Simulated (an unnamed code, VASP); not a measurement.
# Te2Mo in two plane-wave programs

Aim: how closely do two programs agree when they are given the same cell, functional and k mesh? The cell is taken from a series of runs on this material, whose earlier steps may have relaxed, scaled, displaced or heated it; both programs get it as it stands.

Program: the unnamed code. Level of theory: plane waves, with VASP 6.6.1 beside it; PBEsol. Results are calculated unless marked as measured.

## 1. The structure

The cell holds 3 atoms: 1 Mo and 2 Te. Its edges and angles: a = 3.430 Å, b = 3.507 Å, c = 30.424 Å, α = 90.0°, β = 90.0°, γ = 119.3°. Vacuum lies along c.

## 2. VASP: zone-centre phonons, PBEsol

Second derivatives magnify differences that forces hide, and they need a tight electronic threshold.

Lines of VASP's logs that name or quote its potential files are left out.

INCAR reads:

```
SYSTEM = Te2Mo
PREC = Accurate
ENCUT = 500
EDIFF = 1E-08
NELM = 120
ISMEAR = 1
SIGMA = 0.2
LREAL = .FALSE.
ALGO = Normal
GGA = PS
NBANDS = 19
LASPH = .TRUE.
LORBIT = 11
LWAVE = .FALSE.
LCHARG = .FALSE.
ISIF = 2
LDIPOL = .TRUE.
IDIPOL = 3
DIPOL = 0.5 0.5 0.329
LVHAR = .TRUE.
IBRION = 8
GGA_COMPAT = .FALSE.
NELMDL = -8
KPAR = 2
```

POSCAR reads:

```
Te2Mo
1.0
    3.4296028271      0.0000000000      0.0000000000
   -1.7148014135      3.0592268683      0.0000000000
    0.0000000000      0.0000000000     30.4240000000
Mo Te
1 2
Direct
    0.0000000000      0.0000000000      0.3286878780
    0.3303543774      0.6607087548      0.3891924559
    0.6696456226      0.3392912452      0.2681833001
```

KPOINTS reads:

```
Automatic mesh
0
Gamma
15 15 1
0 0 0
```

Potentials, in the order of the species: Mo_sv and Te (PBE family, release 64).

The run is started by

```console
> mpirun -np 2 vasp_std
```

Numbers of over 12 decimals in the logs are rounded to 6 here.

What it wrote:

```text
[banner, memory and clock lines left out]
running    2 mpi-ranks, on    1 nodes
 distrk:  each k-point on    1 cores,    2 groups
 distr:  one band on    1 cores,    1 groups

 POSCAR found type information on POSCAR MoTe
 POSCAR found :  2 types and       3 ions
|                                                                             |
|               ----> ADVICE to this user running VASP <----                  |
|                                                                             |
|     You enforced a specific xc type in the INCAR file but a different       |
|     [... a line on the potential file left out ...]
|     I HOPE YOU KNOW WHAT YOU ARE DOING!                                     |
|                                                                             |

 LDA part: xc-table for (Slater+PW92), standard interpolation
 POSCAR, INCAR and KPOINTS ok, starting setup
 FFT: planning ... GRIDC
 FFT: planning ... GRID_SOFT
 FFT: planning ... GRID
 WAVECAR not read
 entering main loop
       N       E                     dE             d eps       ncg     rms          rms(c)
DAV:   1     0.128784980407E+03    0.12878E+03   -0.11995E+04  3456   0.968E+02
DAV:   2    -0.908398872384E+01   -0.13787E+03   -0.13555E+03  3461   0.191E+02
DAV:   3    -0.196149698262E+02   -0.10531E+02   -0.10411E+02  3491   0.465E+01
DAV:   4    -0.198367685627E+02   -0.22180E+00   -0.22090E+00  3585   0.687E+00
DAV:   5    -0.198393461327E+02   -0.25776E-02   -0.25769E-02  3333   0.814E-01
DAV:   6    -0.198394113255E+02   -0.65193E-04   -0.65190E-04  3653   0.107E-01
DAV:   7    -0.198394121937E+02   -0.86817E-06   -0.86808E-06  3305   0.124E-02
DAV:   8    -0.198394122219E+02   -0.28202E-07   -0.27765E-07  3685   0.168E-03    0.159E+01
DAV:   9    -0.193840268153E+02    0.45539E+00   -0.47645E+00  2501   0.123E+01    0.614E+00
DAV:  10    -0.194247809428E+02   -0.40754E-01   -0.57545E+00  2605   0.108E+01    0.470E+00
DAV:  11    -0.190869141805E+02    0.33787E+00   -0.18202E+00  2552   0.651E+00    0.146E+00
DAV:  12    -0.190913961697E+02   -0.44820E-02   -0.11350E-01  2950   0.179E+00    0.889E-01
DAV:  13    -0.190839286484E+02    0.74675E-02   -0.43762E-02  2690   0.119E+00    0.187E-01
DAV:  14    -0.190839107575E+02    0.17891E-04   -0.12863E-03  3087   0.212E-01    0.116E-01
[...]
DAV:  24    -0.190845958439E+02   -0.51918E-05   -0.15101E-07  2862   0.116E-03    0.155E-03
DAV:  25    -0.190845983185E+02   -0.24746E-05   -0.26156E-08  2536   0.445E-04    0.703E-04
DAV:  26    -0.190845998125E+02   -0.14940E-05   -0.13165E-08  2251   0.320E-04    0.349E-04
DAV:  27    -0.190846005830E+02   -0.77055E-06   -0.84766E-09  2502   0.419E-04    0.409E-04
DAV:  28    -0.190846007557E+02   -0.17264E-06    0.15766E-09  2155   0.112E-04    0.193E-04
DAV:  29    -0.190846008207E+02   -0.65053E-07    0.21457E-09  1929   0.108E-04    0.430E-05
DAV:  30    -0.190846008375E+02   -0.16792E-07    0.25698E-09  1812   0.499E-05    0.301E-05
DAV:  31    -0.190846008447E+02   -0.71504E-08    0.26633E-09  1688   0.202E-05
   1 F= -.19084601E+02 E0= -.19085596E+02  d E =0.298525E-02
 Linear response reoptimize wavefunctions to high precision
DAV:   1    -0.190846008465E+02   -0.18122E-08    0.26930E-09  1977   0.102E-05
DAV:   2    -0.190846008465E+02   -0.14552E-10    0.27015E-09  1536   0.369E-06
DAV:   3    -0.190846008465E+02    0.21828E-10    0.26993E-09  1522   0.190E-06
 Linear response DOF=           6
 Linear response progress:
  Degree of freedom:   1/  6
       N       E                     dE             d eps       ncg     rms          rms(c)
RMM:   1    -0.778696828187E+00   -0.77870E+00    0.42053E+00  2617   0.212E+01
RMM:   2    -0.576851256966E+00    0.20185E+00   -0.30837E-01  3689   0.382E+00    0.114E-01
RMM:   3    -0.577583852585E+00   -0.73260E-03   -0.58618E-03  4777   0.514E-01    0.579E-02
RMM:   4    -0.576969998104E+00    0.61385E-03   -0.46582E-04  5333   0.135E-01    0.239E-02
RMM:   5    -0.576783748296E+00    0.18625E-03   -0.75729E-05  5438   0.448E-02    0.464E-03
[...]
N       E                     dE             d eps       ncg     rms          rms(c)
RMM:   1    -0.785946889456E+00   -0.78595E+00    0.41090E+00  2574   0.212E+01
RMM:   2    -0.581404741351E+00    0.20454E+00   -0.31112E-01  3681   0.391E+00    0.110E-01
RMM:   3    -0.582164824723E+00   -0.76008E-03   -0.57768E-03  4847   0.519E-01    0.577E-02
RMM:   4    -0.581584742748E+00    0.58008E-03   -0.42196E-04  5373   0.131E-01    0.229E-02
RMM:   5    -0.581421526306E+00    0.16322E-03   -0.65572E-05  5464   0.433E-02    0.571E-03
RMM:   6    -0.581444685202E+00   -0.23159E-04   -0.13106E-05  5334   0.152E-02    0.381E-03
RMM:   7    -0.581467274516E+00   -0.22589E-04   -0.46395E-06  5021   0.752E-03    0.168E-03
RMM:   8    -0.581478834195E+00   -0.11560E-04    0.49264E-07  5213   0.359E-03    0.890E-04
RMM:   9    -0.581482242333E+00   -0.34081E-05   -0.53037E-07  5232   0.172E-03    0.231E-04
RMM:  10    -0.581481865976E+00    0.37636E-06   -0.19370E-07  5559   0.872E-04    0.861E-05
RMM:  11    -0.581482729501E+00   -0.86353E-06   -0.94145E-08  5448   0.478E-04    0.263E-05
RMM:  12    -0.581482823678E+00   -0.94177E-07    0.57188E-08  5817   0.260E-04    0.136E-05
RMM:  13    -0.581482949916E+00   -0.12624E-06   -0.97456E-08  5859   0.145E-04    0.117E-05
[...]
RMM:   8    -0.694421083630E+00   -0.29582E-04   -0.15949E-05  4803   0.184E-02    0.928E-03
RMM:   9    -0.694435765133E+00   -0.14682E-04   -0.95030E-07  5381   0.658E-03    0.706E-03
RMM:  10    -0.694578013712E+00   -0.14225E-03   -0.48510E-06  4358   0.894E-03    0.613E-03
RMM:  11    -0.694649602210E+00   -0.71588E-04   -0.18912E-06  4610   0.618E-03    0.310E-03
RMM:  12    -0.694681677285E+00   -0.32075E-04   -0.21278E-06  4549   0.462E-03    0.150E-03
RMM:  13    -0.694696682050E+00   -0.15005E-04    0.98689E-07  5089   0.270E-03    0.190E-03
RMM:  14    -0.694695605218E+00    0.10768E-05   -0.52937E-07  4678   0.223E-03    0.747E-04
[...]
RMM:  20    -0.694675572785E+00    0.13902E-06    0.44197E-09  5003   0.471E-05    0.325E-05
RMM:  21    -0.694675622700E+00   -0.49915E-07    0.18192E-08  4841   0.272E-05    0.158E-05
RMM:  22    -0.694675850605E+00   -0.22790E-06   -0.17599E-09  5223   0.135E-05    0.649E-06
RMM:  23    -0.694676095733E+00   -0.24513E-06    0.56326E-09  4775   0.966E-06    0.573E-06
RMM:  24    -0.694676314439E+00   -0.21871E-06    0.18847E-09  4636   0.610E-06    0.283E-06
RMM:  25    -0.694676446918E+00   -0.13248E-06    0.42831E-09  4388   0.430E-06    0.312E-06
RMM:  26    -0.694676468883E+00   -0.21965E-07    0.27174E-10  3699   0.294E-06    0.482E-07
RMM:  27    -0.694676475633E+00   -0.67494E-08    0.12835E-09  3277   0.213E-06    0.488E-07
 first order change of Fermi-energy   0.10927E+00
 force on displaced ion       1 direction 3 :   0.000   0.323 -42.825
 Linear response progress:
  Degree of freedom:   4/  6
       N       E                     dE             d eps       ncg     rms          rms(c)
RMM:   1    -0.394480413948E-01   -0.39448E-01   -0.12704E-02 10585   0.917E-01
RMM:   2    -0.360680514137E-01    0.33800E-02   -0.40275E-03  7346   0.300E-01    0.690E-02
RMM:   3    -0.361263140265E-01   -0.58263E-04   -0.27611E-04  7310   0.737E-02    0.393E-02
RMM:   4    -0.361316854267E-01   -0.53714E-05   -0.22690E-05  7621   0.233E-02    0.244E-02
RMM:   5    -0.361408604167E-01   -0.91750E-05   -0.69995E-06  7167   0.155E-02    0.261E-03
RMM:   6    -0.361347875323E-01    0.60729E-05   -0.46551E-07  7825   0.403E-03    0.835E-04
RMM:   7    -0.361318912298E-01    0.28963E-05   -0.49916E-08  7605   0.107E-03    0.596E-04
RMM:   8    -0.361314274434E-01    0.46379E-06    0.51868E-11  7302   0.459E-04    0.456E-04
RMM:   9    -0.361311545513E-01    0.27289E-06   -0.30647E-09  7424   0.225E-04    0.746E-05
RMM:  10    -0.361311421314E-01    0.12420E-07   -0.43050E-09  8335   0.682E-05    0.373E-05
RMM:  11    -0.361311381959E-01    0.39355E-08   -0.42444E-09  7582   0.170E-05    0.147E-05
 first order change of Fermi-energy  -0.23550E-03
 force on displaced ion       2 direction 1 :  -5.069   0.003  -0.001
 Linear response progress:
  Degree of freedom:   5/  6
       N       E                     dE             d eps       ncg     rms          rms(c)
RMM:   1    -0.404426740515E-01   -0.40443E-01   -0.11170E-02  6030   0.928E-01
RMM:   2    -0.369846069044E-01    0.34581E-02   -0.41166E-03  4154   0.301E-01    0.701E-02
RMM:   3    -0.370443678538E-01   -0.59761E-04   -0.28161E-04  4122   0.760E-02    0.406E-02
RMM:   4    -0.370518653542E-01   -0.74975E-05   -0.20762E-05  4232   0.250E-02    0.251E-02
RMM:   5    -0.370651270351E-01   -0.13262E-04   -0.13880E-05  3858   0.203E-02    0.114E-02
RMM:   6    -0.370621886855E-01    0.29383E-05   -0.19463E-06  3849   0.120E-02    0.200E-03
RMM:   7    -0.370565517823E-01    0.56369E-05   -0.18770E-07  4423   0.356E-03    0.736E-04
RMM:   8    -0.370548380885E-01    0.17137E-05   -0.25870E-08  4309   0.727E-04    0.539E-04
RMM:   9    -0.370546021784E-01    0.23591E-06   -0.84205E-09  4324   0.265E-04    0.242E-04
RMM:  10    -0.370544603059E-01    0.14187E-06   -0.34285E-09  4390   0.128E-04    0.507E-05
RMM:  11    -0.370543981980E-01    0.62108E-07   -0.29362E-09  4415   0.342E-05    0.137E-05
RMM:  12    -0.370543918064E-01    0.63916E-08   -0.30380E-09  4271   0.142E-05    0.494E-06
 first order change of Fermi-energy   0.39804E-01
 force on displaced ion       2 direction 2 :  -0.000  -4.827   0.168
 Linear response progress:
  Degree of freedom:   6/  6
       N       E                     dE             d eps       ncg     rms          rms(c)
RMM:   1    -0.125694928843E+00   -0.12569E+00   -0.52935E-02  6329   0.171E+00
RMM:   2    -0.873041159344E-01    0.38391E-01   -0.14492E-02  4221   0.593E-01    0.327E-01
RMM:   3    -0.829300239551E-01    0.43741E-02   -0.25543E-02  4294   0.488E-01    0.236E-01
RMM:   4    -0.798983904940E-01    0.30316E-02   -0.19643E-03  3739   0.188E-01    0.106E-01
RMM:   5    -0.799285104603E-01   -0.30120E-04   -0.20755E-04  3889   0.715E-02    0.820E-02
RMM:   6    -0.800275888032E-01   -0.99078E-04   -0.14100E-04  3845   0.631E-02    0.388E-02
RMM:   7    -0.800904185142E-01   -0.62830E-04   -0.31668E-05  3910   0.305E-02    0.141E-02
RMM:   8    -0.801664244242E-01   -0.76006E-04   -0.72097E-06  4412   0.113E-02    0.360E-03
RMM:   9    -0.802170140018E-01   -0.50590E-04   -0.13189E-06  4215   0.370E-03    0.173E-03
RMM:  10    -0.802403640118E-01   -0.23350E-04   -0.55565E-07  4020   0.230E-03    0.887E-04
RMM:  11    -0.802802327590E-01   -0.39869E-04   -0.92898E-07  4013   0.249E-03    0.796E-04
RMM:  12    -0.802858203470E-01   -0.55876E-05   -0.44838E-07  4366   0.144E-03    0.614E-04
RMM:  13    -0.802916786523E-01   -0.58583E-05   -0.15183E-07  4180   0.767E-04    0.197E-04
RMM:  14    -0.802922081381E-01   -0.52949E-06   -0.37469E-07  4621   0.948E-04    0.201E-04
[...]
RMM:  19    -0.802877091085E-01    0.28364E-06    0.33165E-08  4389   0.420E-05    0.849E-06
RMM:  20    -0.802876715481E-01    0.37560E-07    0.96790E-09  4200   0.178E-05    0.718E-06
RMM:  21    -0.802877070698E-01   -0.35522E-07    0.77332E-09  3994   0.918E-06    0.344E-06
RMM:  22    -0.802877967032E-01   -0.89633E-07    0.99956E-09  3664   0.512E-06    0.276E-06
RMM:  23    -0.802878895831E-01   -0.92880E-07    0.36059E-09  3601   0.361E-06    0.162E-06
RMM:  24    -0.802879644227E-01   -0.74840E-07    0.37614E-09  3492   0.280E-06    0.723E-07
RMM:  25    -0.802879762559E-01   -0.11833E-07    0.20373E-09  2603   0.174E-06    0.270E-07
RMM:  26    -0.802879830739E-01   -0.68180E-08    0.15606E-09  2392   0.148E-06    0.259E-07
 first order change of Fermi-energy  -0.15023E+00
 force on displaced ion       2 direction 3 :   0.000   0.169  -4.512
 Linear response finished
```

Hardware: 2 MPI ranks of Intel Xeon 6975P-C (Granite Rapids), shared host.

Parts of OUTCAR (step 2):

```text
ion  position               nearest neighbor table
   1  0.000  0.000  0.329-   3 2.72   2 2.72   3 2.72   2 2.72   3 2.73   2 2.73
   2  0.330  0.661  0.389-   1 2.72   1 2.72   1 2.73
   3  0.670  0.339  0.268-   1 2.72   1 2.72   1 2.73

  LATTYP: Found a base centered orthorhombic cell.
 ALAT       =     3.4296028271
 B/A-ratio  =     1.7840123318
 C/A-ratio  =     8.8709980525

 Subroutine GETGRP returns: Found  4 space group operations
 (whereof  2 operations were pure point group operations)

The static configuration has the point symmetry C_1h.
 The point group associated with its full space group is C_2h.

 Found     64 irreducible k-points:

   k-points           NKPTS =     64   k-points in BZ     NKDIM =     64   number of bands    NBANDS=     19

   dimension x,y,z NGX =    28 NGY =   28 NGZ =  224
   dimension x,y,z NGXF=    56 NGYF=   56 NGZF=  448

   ENCUT  =  500.0 eV  36.75 Ry    6.06 a.u.   6.25  6.39 55.47*2*pi/ulx,y,z

   NELECT =      26.0000    total number of electrons

 k-points in reciprocal lattice and weights: Automatic mesh
   0.00000000  0.00000000  0.00000000       0.004
   0.06666667  0.00000000  0.00000000       0.018
   0.13333333  0.00000000  0.00000000       0.018
   0.20000000 -0.00000000  0.00000000       0.018
   0.26666667  0.00000000  0.00000000       0.018
   0.33333333  0.00000000  0.00000000       0.018
   0.40000000  0.00000000  0.00000000       0.018
   0.46666667 -0.00000000  0.00000000       0.018
   0.00000000  0.06666667  0.00000000       0.009
[...]
0.00000000  0.46666667  0.00000000       0.009
   0.06666667  0.46666667  0.00000000       0.009

 dipolmoment           0.000000      0.000000      0.000000 electrons x Angstroem

 average (electrostatic) potential at core
       1 -83.0910       2 -95.8516       3 -95.8516

  Total        0.0897166     -1.6576864      0.0906955     -0.0000000     -0.0008452     -0.0000000
  in kB        0.4503099     -8.3203410      0.4552231     -0.0000000     -0.0042425     -0.0000000
  external PRESSURE =      -2.4716027 kB  Pullay stress =       0.0000000 kB

  energy-cutoff  :      500.00
  volume of cell :      319.21
      direct lattice vectors                 reciprocal lattice vectors
     3.429602827  0.000000000  0.000000000     0.291578953  0.163439987  0.000000000
    -1.714801414  3.059226868  0.000000000     0.000000000  0.326879974  0.000000000
     0.000000000  0.000000000 30.424000000     0.000000000  0.000000000  0.032868788

 POSITION                                       TOTAL-FORCE (eV/Angst)
 -----------------------------------------------------------------------------------
      0.00000      0.00000     10.00000         0.000000      0.000000      0.000000
      0.00000      2.02126     11.84079        -0.000000     -0.000544      0.026913
      1.71480      1.03797      8.15921         0.000000      0.000544     -0.026913
 -----------------------------------------------------------------------------------
    total drift:                               -0.000000      0.000001      0.000041

 Eigenvectors and eigenvalues of the dynamical matrix
 ----------------------------------------------------

   1 f  =   10.759476 THz    67.603784 2PiTHz  358.897500 cm-1    44.497599 meV
             X         Y         Z           dx          dy          dz
      0.000000  0.000000 10.000000    -0.000000   -0.010418    0.973659
      0.000000  2.021258 11.840791     0.000000    0.004596   -0.160993
      1.714801  1.037969  8.159209     0.000000    0.004596   -0.160993

   2 f  =    5.379325 THz    33.799298 2PiTHz  179.434981 cm-1    22.247092 meV
             X         Y         Z           dx          dy          dz
      0.000000  0.000000 10.000000     0.852788    0.000000    0.000000
      0.000000  2.021258 11.840791    -0.369291   -0.000000    0.000000
      1.714801  1.037969  8.159209    -0.369291   -0.000000    0.000000

   3 f  =    5.149814 THz    32.357235 2PiTHz  171.779300 cm-1    21.297909 meV
             X         Y         Z           dx          dy          dz
      0.000000  0.000000 10.000000     0.000000   -0.852270   -0.014146
      0.000000  2.021258 11.840791    -0.000000    0.369725   -0.004645
      1.714801  1.037969  8.159209    -0.000000    0.369725   -0.004645

   4 f  =    4.834839 THz    30.378191 2PiTHz  161.272879 cm-1    19.995280 meV
             X         Y         Z           dx          dy          dz
      0.000000  0.000000 10.000000    -0.000000    0.000000   -0.000000
      0.000000  2.021258 11.840791    -0.000000   -0.018573    0.706863
      1.714801  1.037969  8.159209     0.000000    0.018573   -0.706863

   5 f  =    3.394824 THz    21.330307 2PiTHz  113.239131 cm-1    14.039857 meV
             X         Y         Z           dx          dy          dz
      0.000000  0.000000 10.000000    -0.000000    0.000000    0.000000
      0.000000  2.021258 11.840791     0.707107    0.000000    0.000000
      1.714801  1.037969  8.159209    -0.707107   -0.000000   -0.000000

   6 f  =    3.350685 THz    21.052973 2PiTHz  111.766813 cm-1    13.857312 meV
             X         Y         Z           dx          dy          dz
      0.000000  0.000000 10.000000    -0.000000    0.000000    0.000000
      0.000000  2.021258 11.840791     0.000000   -0.706863   -0.018573
      1.714801  1.037969  8.159209    -0.000000    0.706863    0.018573

   7 f/i=    0.001377 THz     0.008650 2PiTHz    0.045922 cm-1     0.005694 meV
             X         Y         Z           dx          dy          dz
      0.000000  0.000000 10.000000    -0.000000    0.522936   -0.000153
      0.000000  2.021258 11.840791    -0.000000    0.602718   -0.000177
      1.714801  1.037969  8.159209    -0.000000    0.602718   -0.000177

   8 f/i=    0.002851 THz     0.017915 2PiTHz    0.095109 cm-1     0.011792 meV
             X         Y         Z           dx          dy          dz
      0.000000  0.000000 10.000000     0.522257    0.000000   -0.000000
      0.000000  2.021258 11.840791     0.603012    0.000000   -0.000000
      1.714801  1.037969  8.159209     0.603012    0.000000   -0.000000

   9 f/i=    3.570074 THz    22.431435 2PiTHz  119.084845 cm-1    14.764632 meV
             X         Y         Z           dx          dy          dz
      0.000000  0.000000 10.000000     0.000000    0.008051   -0.227569
      0.000000  2.021258 11.840791    -0.000000   -0.003724   -0.688520
      1.714801  1.037969  8.159209    -0.000000   -0.003724   -0.688520

 ELASTIC MODULI CONTR FROM IONIC RELAXATION (kBar)
 Direction    XX          YY          ZZ          XY          YZ          ZX
 --------------------------------------------------------------------------------
 XX        -103.3116    -65.1137   -186.3347     -0.0000     67.8544      0.0000
 YY         -65.1137   -109.4224   -195.1148     -0.0000    -60.0960     -0.0000
 ZZ        -186.3347   -195.1148   -424.3048     -0.0000      5.5456      0.0000
 XY          -0.0000     -0.0000     -0.0000    -22.7982     -0.0000     61.3259
 YZ          67.8544    -60.0960      5.5456     -0.0000   -199.2913     -0.0000
 ZX           0.0000     -0.0000      0.0000     61.3259     -0.0000   -164.9631
 --------------------------------------------------------------------------------

 vacuum level on the upper side and lower side of the slab         3.013         3.013
```

This run has no spin polarisation, so a moment on Mo, if there is one, isn't seen. Energies printed during the response cycles are not total energies of the cell. The PAW data sets were made with PBE, which is usual practice but a small mismatch for other functionals.

## Correction: the dipole correction in a response run

The input of VASP's phonon run in step 2 combines linear response (IBRION = 8) with the dipole correction (LDIPOL). VASP doesn't warn of that, but in this version the combination can spoil the modes that move atoms along the normal. The modes show it: a free slab can be moved in any direction at no cost, so three of them must be zero, yet only two lie within 10 cm⁻¹ of zero.

The rerun leaves the dipole correction out. Changes to INCAR:

```diff
-LDIPOL = .TRUE.
-IDIPOL = 3
-DIPOL = 0.5 0.5 0.329
-LVHAR = .TRUE.
-KPAR = 2
+KPAR = 8
```

KPAR shares the k points among the ranks. The runs side by side:

| run | LDIPOL |
| --- | --- |
| first run | on |
| rerun | off |
| finite displacements | on |

The modes in cm⁻¹, with imaginary ones negative and each column sorted, so that a row need not be the same vibration throughout:

| no. | first run | rerun | finite displacements |
| --- | --- | --- | --- |
| 1 | -119.1 | -0.1 | -0.1 |
| 2 | -0.1 | -0.1 | 0.0 |
| 3 | 0.0 | 0.0 | 0.0 |
| 4 | 111.8 | 111.8 | 111.7 |
| 5 | 113.2 | 113.2 | 113.1 |
| 6 | 161.3 | 161.2 | 161.2 |
| 7 | 171.8 | 171.7 | 171.7 |
| 8 | 179.4 | 179.4 | 179.4 |
| 9 | 358.9 | 252.6 | 251.7 |

Finite displacements (IBRION = 6) are an independent check, and do work with the dipole correction. Row by row, the rerun and that check differ by at most 0.9 cm⁻¹. The first run was on 2 MPI ranks of Intel Xeon 6975P-C (Granite Rapids), shared host. The new runs used another build of VASP 6.6.1, on 8 MPI ranks of AMD EPYC (Zen 4) in a virtual machine, shared host.

Row by row, the first run and the rerun differ most at no. 1 (-119.1 against -0.1 cm⁻¹) and no. 9 (358.9 against 252.6 cm⁻¹). These values supersede the first ones. Other numbers and conclusions above still rest on the first settings, and may be off too.

(Part 1 of 2 ends here.)

[Lines on the potential files, build, host, timing and source positions are cut from VASP's logs without a mark.]

[Logs are printed without paths, hosts, clocks, repeated set-up lines and the standing remarks that a program may print on its own settings, such as how far it seeks lower states.]

[Hosts, paths, dates, database ids (printed as entryN), source tags and the programs' standing remarks are cut or masked in the printed files.]

[VASP runs that did not converge can be left out without a line of their own.]
